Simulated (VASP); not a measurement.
Runs of VASP 6.6.1 on MgO (Periclase). The structure is that of space group Fm-3m (No. 225), or close to it. The cells are those of the table. 

| task | level | potentials or basis | cell | cutoff (eV) | second run | gap on the mesh (eV) | pressure (GPa) | relaxed volume (Å³/atom) |
| --- | --- | --- | --- | --- | --- | --- | --- | --- |
| single point | r2SCAN+rVV10 | VASP PAW PBE potentials, release 64 (Mg, O) | a = 2.966 Å, angles 60.0°, 2 atoms | 520 | - | (a) | -1.0 | - |
| relaxation of cell and atoms | r2SCAN+rVV10 | VASP PAW PBE potentials, release 64 (Mg, O) | relaxed from a = 2.982 Å, angles 60.0°, 2 atoms | 600 | - | (b) | 0.0 | 9.16 |
| relaxation of cell and atoms | LDA | VASP PAW LDA potentials, release 64 (Mg_sv, O) | relaxed from a = 2.982 Å, angles 60.0°, 2 atoms | 600 | valence_matched | 5.04 | 0.0 | 9.01 |
| single point | r2SCAN+rVV10 | VASP PAW PBE potentials, release 64 (Mg_sv, O) | a = 2.966 Å, angles 60.0°, 2 atoms | 660 | valence_matched | 5.74 | -0.2 | - |
| relaxation of cell and atoms | LDA | VASP PAW LDA potentials, release 64 (Mg, O) | relaxed from a = 2.982 Å, angles 60.0°, 2 atoms | 600 | - | 5.16 | 0.0 | (c) |

Alike in all rows: no spin polarisation; k mesh 8 × 8 × 8; smearing gaussian 0.01 eV.

**Question.** Estimate the missing entries.

**Answer.** (a) 5.68; (b) 5.76; (c) 8.89.

Caveats: the PAW data sets were made with another functional, which shifts forces and pressure a little (some runs); the cutoff is under 1.25 times the usual one of these potentials, so pressure, stress and relaxed cells hold a basis-set (Pulay) error (some runs).

The runs don't all hold the same shells in valence.

Follow-up:

There is a fault in the input of one of the VASP runs behind these results (MgO, LDA, 8×8×8 mesh, Mg_sv). ENCUT = 600 eV leaves little margin over the default cutoff (ENMAX) of the Mg_sv potential. An incomplete basis shows most in the stress, where it acts as a false pressure (Pulay stress), and so also in a relaxed cell. The usual choice for stresses is about 1.3 times the largest ENMAX.

So the calculation was run again with this line in the INCAR, and nothing else changed:

```
ENCUT = 650
```

|  | first run | second run |
| --- | --- | --- |
| relaxed volume per atom (Å³) | 9.01 | 8.99 |
| gap on the k mesh (eV) | 5.04 | 5.06 |

Here the values hardly move, which could only be known by checking.

Both runs used VASP 6.6.1, the later one in a build with local bug fixes that don't change this comparison. The second took 16 s on one core of an Intel Xeon Platinum 8375C, on a shared host.

Launch command of the runs:

```sh
mpirun -np 1 vasp_std > vasp.out
```
